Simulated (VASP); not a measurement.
A run of VASP 6.6.1 is set up as follows.

Contents of INCAR:

```
SYSTEM = Te3As5
PREC = Accurate
ENCUT = 520
EDIFF = 1E-6
ISMEAR = 0
SIGMA = 0.1
LREAL = .False.
LASPH = .True.
NELM = 80
ALGO = Normal
ISIF = 2
LWAVE = .False.
LCHARG = .False.
GGA = PE
NBANDS = 32
```

Contents of KPOINTS:

```
Automatic mesh
0
Gamma
  4 4 4
  0 0 0
```

The input POSCAR:

```
Te3As5
1.0
    6.0388510700      0.0000000000      0.0000000000
    0.0000000000      6.0388510700      0.0000000000
    0.0000000000      0.0000000000      6.0388510700
Te As
3 5
Direct
    0.5000000000      0.0000000000      0.0000000000
    0.0000000000      0.5000000000      0.0000000000
    0.0000000000      0.0000000000      0.5000000000
    0.0000000000      0.5000000000      0.5000000000
    0.5000000000      0.0000000000      0.5000000000
    0.5000000000      0.5000000000      0.0000000000
    0.0000000000      0.0000000000      0.0000000000
    0.5000000000      0.5000000000      0.5000000000
```

Potentials or basis: VASP PAW PBE potentials, release 64 (Te, As).

Run with:

```console
$ cat potpaw_PBE.64/Te/POTCAR potpaw_PBE.64/As/POTCAR > POTCAR
$ mpirun -np 1 vasp_std > vasp.out
```

Predict the pressure.

-5.6 GPa.

Run time: the PBE single point behind this (8 atoms in its input) took 81 s (wall time) on one MPI rank of Intel Xeon 6975P-C. The host was shared, so the time is rough.

Follow-up:

The output of the VASP run above holds a warning:

```
Your highest band is occupied at some k-points! Unless you are
performing a calculation for an insulator or semiconductor, without
unoccupied bands, you have included TOO FEW BANDS!! Please increase
the parameter NBANDS in file INCAR to ensure that the highest band
is unoccupied at all k-points. It is always recommended to include
a few unoccupied bands to accelerate the convergence of
molecular-dynamics runs (even for insulators or semiconductors),
since the presence of unoccupied bands improves wavefunction
prediction and helps to suppress 'band-crossings'.
```

With 32 bands the highest one wasn't always empty. A run without an empty band can't tell whether further states should be occupied, and if they should, its results are off.

The run was repeated with this line in the INCAR, all else as before:

```
NBANDS = 45
```

The warning no longer appears.

|  | first run | second run |
| --- | --- | --- |
| pressure (GPa) | -5.58 | -5.58 |

Here the values hardly move, which could only be known by checking.

Both runs used VASP 6.6.1, the later one in a build with local bug fixes. The second took 60 s on one core of an Intel Xeon 6975P-C, on a shared host.
